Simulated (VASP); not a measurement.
# SiGe3 (P6/mmm) in VASP: a series of runs

The runs below take SiGe3 through relaxation of cell and atoms, single point, with PBE.

Program: VASP 6.6.1. These are calculated values, not measurements. Logs are shortened: lines on timing, memory, paths and dates and some standing lists are left out, and cuts for length are marked.

## Step 1: The cell of the first run

The structure is hexagonal, space group P6/mmm (No. 191). The conventional cell has a = 2.821 Å, b = 2.821 Å, c = 10.597 Å, α = 90.00°, β = 90.00°, γ = 120.00°. Si (site symmetry 6/mmm) has 2 Ge at 2.65 Å and 6 Si at 2.82 Å within 3.5 Å. Within 3.5 Å of Ge (site symmetry 6mm) lie 1 Si at 2.65 Å and 7 Ge at 2.65 to 2.82 Å. Within 3.5 Å of Ge (site symmetry 6/mmm) lie 8 Ge at 2.65 to 2.82 Å.

## Step 2: Relaxation of cell and atoms, PBE

INCAR reads:

```
ALGO     = Normal         # electronic algorithm
EDIFF    = 1E-7           # SCF threshold, eV
EDIFFG   = -0.04          # ionic threshold
ENCUT    = 600            # plane-wave cutoff, eV
GGA      = PE             # functional
IBRION   = 2              # ionic algorithm
ISIF     = 3              # what is computed and relaxed
ISMEAR   = 0              # smearing method
LASPH    = True           # aspherical terms in the spheres
LCHARG   = False          # write CHGCAR
LREAL    = False          # projectors in reciprocal space
LWAVE    = False          # write WAVECAR
NELM     = 80             # most SCF steps
NSW      = 90             # ionic steps
PREC     = Accurate       # precision mode
SIGMA    = 0.1            # smearing width, eV
```

KPOINTS reads:

```
k-points
0
Gamma
  6 6 2
```

POSCAR reads:

```
SiGe3
1.0
    2.8212659300      0.0000000000      0.0000000000
   -1.4106329600      2.4432879700      0.0000000000
    0.0000000000      0.0000000000     10.5973308500
Si Ge
1 3
Direct
    0.0000000000      0.0000000000      0.0000000000
    0.0000000000      0.0000000000      0.2500000000
    0.0000000000      0.0000000000      0.5000000000
    0.0000000000      0.0000000000      0.7500000000
```

Potentials or basis: VASP PAW PBE potentials, release 64 (Si, Ge_d).

Run with:

```bash
$ cat potpaw_PBE.64/Si/POTCAR potpaw_PBE.64/Ge_d/POTCAR > POTCAR
$ mpirun -np 1 vasp_std > vasp.out
```

OUTCAR:

```text
EDIFF = 1E-7
   EDIFFG = -0.04
   ENCUT = 600
   GGA = PE
   IBRION = 2
   ISIF = 3
   ISMEAR = 0
   LASPH = True
   LREAL = False
   NELM = 80
   NSW = 90
   PREC = Accurate

 ion  position               nearest neighbor table
   1  0.000  0.000  0.000-   2 2.65   4 2.65
   2  0.000  0.000  0.250-   1 2.65   3 2.65
   3  0.000  0.000  0.500-   2 2.65   4 2.65
   4  0.000  0.000  0.750-   1 2.65   3 2.65

  LATTYP: Found a hexagonal cell.
 ALAT       =     2.8212659300
 C/A-ratio  =     3.7562325257

  Lattice vectors:

 A1 = (   2.8212659300,   0.0000000000,   0.0000000000)
 A2 = (  -1.4106329600,   2.4432879700,   0.0000000000)
 A3 = (   0.0000000000,   0.0000000000,  10.5973308500)

Analysis of symmetry for initial positions (statically):
=====================================================================
 Subroutine PRICEL returns:
 Original cell was already a primitive cell.

 Routine SETGRP: Setting up the symmetry group for a
 hexagonal supercell.

 Subroutine GETGRP returns: Found 24 space group operations
 (whereof 24 operations were pure point group operations)
 out of a pool of 24 trial point group operations.

The static configuration has the point symmetry D_6h.

Analysis of symmetry for dynamics (positions and initial velocities):
=====================================================================
 Subroutine PRICEL returns:
 Original cell was already a primitive cell.

 Routine SETGRP: Setting up the symmetry group for a
 hexagonal supercell.

 Subroutine GETGRP returns: Found 24 space group operations
 (whereof 24 operations were pure point group operations)
 out of a pool of 24 trial point group operations.

The dynamic configuration has the point symmetry D_6h.

 Subroutine INISYM returns: Found 24 space group operations
 (whereof 24 operations are pure point group operations),
 and found     1 'primitive' translations

----------------------------------------------------------------------------------------

                                     Primitive cell

  volume of cell :      73.0492

  direct lattice vectors                    reciprocal lattice vectors
     2.821265930  0.000000000  0.000000000     0.354450812  0.204642271  0.000000000
    -1.410632960  2.443287970  0.000000000     0.000000000  0.409284543  0.000000000
     0.000000000  0.000000000 10.597330850     0.000000000  0.000000000  0.094363384
[... 78 lines left out ...]
   LREAL  =      F    real-space projection
   EDIFFG = -.4E-01   stopping-criterion for IOM
   NSW    =     90    number of steps for IOM
   IBRION =      2    ionic relax: 0-MD 1-quasi-New 2-CG
   NFREE  =      1    steps in history (QN), initial steepest desc. (CG)
   ISIF   =      3    stress and relaxation
   ISYM   =      2    0-nonsym 1-usesym 2-fastsym
   POTIM  = 0.5000    time-step for ionic-motion
   TEBEG  =    0.0;   TEEND  =   0.0 temperature during run
   PSTRESS=    0.0 pullay stress
   NELECT =      46.0000    total number of electrons
   NUPDOWN=      -1.0000    fix difference up-down
   EMIN   =  10.00;   EMAX   =-10.00  energy-range for DOS
   EFERMI =   0.00;   METHOD = LEGACY
   ISMEAR =     0;   SIGMA  =   0.10  broadening in eV -4-tet -1-fermi 0-gaus
   EFERMI_NEDOS =   21; number of points for ismear=-14 and -15
   IALGO  =     38    algorithm
   IMIX   =      4    mixing-type and parameters
     AMIX     =   0.40;   BMIX     =  1.00
     AMIX_MAG =   1.60;   BMIX_MAG =  1.00
  volume/ion in A,a.u.               =      18.26       123.24
  Fermi-wavevector in a.u.,A,eV,Ry     =   1.403209  2.651681 26.789813  1.968996
  Thomas-Fermi vector in A             =   2.525894
   LORBIT       =      0    0 simple, 1 ext, 2 COOP (PROOUT), +10 PAW based schemes
   GGA     = PE    functional components
   LHFCALC =     F    Hartree Fock is set to
   AEXX    =    0.0000 exact exchange contribution
   IVDW    =     0    specifies the selected vdW correction
   LEPSILON=     F    determine dielectric tensor
   LRPA    =     F    only Hartree local field effects (RPA)
 conjugate gradient relaxation of ions
 non-spin polarized calculation
 Gauss-broadening in eV      SIGMA  =   0.10
  energy-cutoff  :      600.00
  volume of cell :       73.05
 maximum number of plane-waves:      2466
 NGX is ok and might be reduce to    24
   NGX = 11   NGY = 11   NGZ = 43

--------------------------------------- Ionic step        1  -------------------------------------------

 number of electron      45.9999978 magnetization

 Free energy of the ion-electron system (eV)
  ---------------------------------------------------
  ext. energy  EPLUGINS =         0.00000000
  ---------------------------------------------------
  free energy    TOTEN  =       -17.53577130 eV

  energy without entropy =      -17.52039068  energy(sigma->0) =      -17.52808099

------------------------ aborting loop because EDIFF is reached ----------------------------------------

  FORCE on cell =-STRESS in cart. coord.  units (eV):
  Direction    XX          YY          ZZ          XY          YZ          ZX
  --------------------------------------------------------------------------------------
  -------------------------------------------------------------------------------------
  Total       -1.8932386     -1.8932386      6.4364064     -0.0000000      0.0000000      0.0000000
  in kB      -41.5241509    -41.5241511    141.1688467     -0.0000001      0.0000000      0.0000000
  external PRESSURE =      19.3735149 kB  Pullay stress =       0.0000000 kB
[... 95 lines left out ...]
  FREE ENERGIE OF THE ION-ELECTRON SYSTEM (eV)
  ---------------------------------------------------
  free  energy   TOTEN  =       -17.7248990074 eV

  energy  without entropy=      -17.7093035265  energy(sigma->0) =      -17.71710127

[... ionic steps 4 to 8 ...]

--------------------------------------- Ionic step        9  -------------------------------------------

 number of electron      45.9999983 magnetization

------------------------ aborting loop because EDIFF is reached ----------------------------------------
[... 71 lines left out ...]
--------------------------------------- Ionic step       11  -------------------------------------------

 number of electron      45.9999979 magnetization

 Free energy of the ion-electron system (eV)
  ---------------------------------------------------
  ext. energy  EPLUGINS =         0.00000000
  ---------------------------------------------------
  free energy    TOTEN  =       -17.76695386 eV

  energy without entropy =      -17.75651038  energy(sigma->0) =      -17.76173212

 E-fermi :   6.9015     XC(G=0): -10.9476

 val. band max:        6.8916352479   @ k =   0.1667   0.1667   0.0000
 cond. band min:       6.9709700958   @ k =   0.1667   0.1667   0.0000
 fundamental gap:      0.0793348478
 Fermi energy:         6.9015072978

 k-point     1 :       0.0000    0.0000    0.0000
  band No.  band energies     occupation
      1     -18.0624      2.00000
      2     -18.0141      2.00000
      3     -18.0141      2.00000
      4     -17.9263      2.00000
      5     -17.9263      2.00000
      6     -17.9051      2.00000
[... 440 lines left out ...]
  FREE ENERGIE OF THE ION-ELECTRON SYSTEM (eV)
  ---------------------------------------------------
  free  energy   TOTEN  =       -17.7669538595 eV

  energy  without entropy=      -17.7565103764  energy(sigma->0) =      -17.76173212

 reached required accuracy - stopping structural energy minimisation
```

Wall time 2.2 min (1 thread of Intel Xeon 6975P-C (Granite Rapids), shared host); peak memory 0.23 GiB.

Results:

```yaml
Free_energy: -17.7670 eV
Relaxed_volume: 18.77 Å³/atom
Relaxed_cell: a = 2.782 Å, b = 2.782 Å, c = 11.207 Å, α = 90.00°, β = 90.00°, γ = 120.00°
Space_group_after_relaxing_to_0.1_Å: P6/mmm (No. 191)
Energy_gained_by_relaxing: 57.8 meV/atom
Ionic_steps: 11
Pressure_after_relaxing: -0.1 GPa
Largest_force_after_relaxing: 0.011 eV/Å
```

Forces in eV/Å, atoms in the order of the input:
```
Si   0.000  0.000  0.000
Ge   0.000  0.000  0.011
Ge   0.000  0.000  0.000
Ge   0.000  0.000 -0.011
```

Step by step:
```tsv
step	energy change (eV)	largest force (eV/Å)	pressure (GPa)	volume (Å³)
1	0.0000	0.6126	1.94	73.05
2	-0.1621	0.3647	-0.12	75.17
3	-0.1891	0.3553	0.32	74.54
4	-0.1891	0.3539	0.30	74.56
5	-0.2009	0.3101	-0.12	74.99
6	-0.2174	0.1379	-1.28	76.26
7	-0.2244	0.0874	-0.93	75.89
8	-0.2302	0.0012	-0.35	75.30
9	-0.2306	0.0407	-0.05	75.08
10	-0.2306	0.0343	-0.10	75.11
11	-0.2312	0.0110	-0.07	75.09
```

Final structure:
```
Si Ge
1.0
     2.78150    0.00000    0.00000
    -1.39075    2.40885    0.00000
     0.00000    0.00000   11.20652
Si Ge
1 3
Direct
  0.00000 0.00000 0.00000
  0.00000 0.00000 0.23849
  0.00000 0.00000 0.50000
  0.00000 0.00000 0.76151
```

Caveat: the k points lie up to 0.43 Å⁻¹ apart in the final cell; the highest band isn't always empty, so the run may have too few bands.

## Step 3: Single point, PBE

INCAR reads:

```
SYSTEM = SiGe3
ALGO = Normal
EDIFF = 1E-6
ENCUT = 520
GGA = PE
ISIF = 2
ISMEAR = 0
LASPH = .True.
LCHARG = .False.
LREAL = .False.
LWAVE = .False.
NBANDS = 31
NELM = 60
PREC = Accurate
SIGMA = 0.1
```

KPOINTS reads:

```
k-points
0
Gamma
  18 18 4
  0 0 0
```

POSCAR reads:

```
SiGe3
1.0
    2.8290619069      0.0000000000      0.0000000000
   -1.4145309535      2.4500394802      0.0000000000
    0.0000000000      0.0000000000     10.5411655714
Si Ge
1 3
Direct
    0.0000000000      0.0000000000      0.0000000000
    0.0000000000      0.0000000000      0.2436572842
    0.0000000000      0.0000000000      0.5000000000
    0.0000000000      0.0000000000      0.7563427158
```

Potentials or basis: VASP PAW PBE potentials, release 64 (Si, Ge_d).

Run with:

```bash
$ cat potpaw_PBE.64/Si/POTCAR potpaw_PBE.64/Ge_d/POTCAR > POTCAR
$ mpirun -np 1 vasp_std > vasp.out
```

It took 92 s on 1 thread of Intel Xeon 6975P-C (Granite Rapids), shared host; peak memory 0.34 GiB.

It converged, with:

```yaml
Free_energy: -17.7815 eV
Pressure: -0.1 GPa
Largest_force: 0.003 eV/Å
Band_gap_on_the_k_mesh: zero (bands 23 and 24 overlap by 9.49 eV)
```

Forces in eV/Å, atoms in the order of the input:
```
Si   0.000  0.000  0.000
Ge   0.000  0.000 -0.003
Ge   0.000  0.000  0.000
Ge   0.000  0.000  0.003
```

Levels at points of the mesh, in eV from the Fermi level:
```
           k point  band 19  band 20  band 21  band 22  band 23  band 24  band 25  band 26  band 27  band 28
(0.00, 0.00, 0.00)    -9.01    -6.07    -0.70    -0.63     7.02     8.25     8.25     9.41     9.52     9.52
(0.50, 0.00, 0.00)    -5.75    -4.58    -4.50    -3.38    -2.45    -1.96     3.03     3.73     3.81     4.12
(0.00, 0.00, 0.50)    -9.97    -4.23    -4.04     3.14     3.78     8.36     8.36     8.95     8.95    10.75
(0.50, 0.00, 0.50)    -5.48    -5.37    -4.74    -3.41    -3.12     0.15     0.56     4.14     4.29     4.63
```

## Step 4: Single point, PBE

INCAR reads:

```
SYSTEM = SiGe3
PREC = Accurate
ENCUT = 520
EDIFF = 1E-7
ISMEAR = 0
SIGMA = 0.1
LREAL = .False.
LASPH = .True.
NELM = 60
ALGO = Normal
ISIF = 2
LWAVE = .False.
LCHARG = .True.
GGA = PE
LELF = .True.
LVHAR = .True.
NBANDS = 31
```

KPOINTS reads:

```
Automatic mesh
0
Gamma
  18 18 6
  0 0 0
```

POSCAR reads:

```
SiGe3
1.0
    2.8285435322      0.0000000000      0.0000000000
   -1.4142717661      2.4495905546      0.0000000000
    0.0000000000      0.0000000000     10.5559561360
Si Ge
1 3
Direct
    0.0000000000      0.0000000000      0.0000000000
    0.0000000000      0.0000000000      0.2435317624
    0.0000000000      0.0000000000      0.5000000000
    0.0000000000      0.0000000000      0.7564682376
```

Run with:

```bash
$ cat potpaw_PBE.64/Si/POTCAR potpaw_PBE.64/Ge_d/POTCAR > POTCAR
$ mpirun -np 1 vasp_std > vasp.out
```

Wall time 2.4 min (1 thread of Intel Xeon 6975P-C (Granite Rapids), shared host); peak memory 0.39 GiB.

Results (log left out):

```
Free energy            : -17.7868 eV
Pressure               : -0.1 GPa
Band gap on the k mesh : zero (bands 23 and 24 overlap by 9.44 eV)
```

Levels at points of the mesh, in eV from the Fermi level:
```tsv
k point	band 21	band 22	band 23	band 24	band 25	band 26
(0.00, 0.00, 0.00)	-0.71	-0.64	6.98	8.28	8.28	9.39
(0.50, 0.00, 0.00)	-4.50	-3.39	-2.46	-1.94	3.04	3.73
(0.00, 0.00, 0.50)	-4.03	3.11	3.76	8.38	8.38	8.97
(0.50, 0.00, 0.50)	-4.72	-3.42	-3.11	0.15	0.56	4.15
```

[end of part 1 of 2]

Refining the calculation:

The output of one of the VASP runs behind these results (SiGe3, PBE, 6×6×2 mesh) holds a warning:

```
Your highest band is occupied at some k-points! Unless you are
performing a calculation for an insulator or semiconductor, without
unoccupied bands, you have included TOO FEW BANDS!! Please increase
the parameter NBANDS in file INCAR to ensure that the highest band
is unoccupied at all k-points. It is always recommended to include
a few unoccupied bands to accelerate the convergence of
molecular-dynamics runs (even for insulators or semiconductors),
since the presence of unoccupied bands improves wavefunction
prediction and helps to suppress 'band-crossings'.
```

With 27 bands the highest one wasn't always empty. A run without an empty band can't tell whether further states should be occupied, and if they should, its results are off.

The run was repeated with this line in the INCAR, and nothing else changed:

```
NBANDS = 38
```

The warning no longer appears.

|  | first run | second run |
| --- | --- | --- |
| energy per atom, σ → 0 (eV) | -4.4404 | -4.4495 |
| relaxed volume per atom (Å³) | 18.77 | 18.75 |
| relaxed length of the first cell vector (Å) | 2.782 | 2.789 |
| relaxed length of the third cell vector (Å) | 11.207 | 11.135 |

With the change the energy per atom falls by 0.0091 eV. As far as this setting goes, the second run's values are the better ones. But the second run ends far from its input cell, whose plane waves it kept, so it should be relaxed again from there. The other settings and the input cell are as before, and weren't tested.

Both runs used VASP 6.6.1, the later one in a build with local bug fixes that don't change this comparison. The second took 177 s on one core of an Intel Xeon 6975P-C, on a shared host.
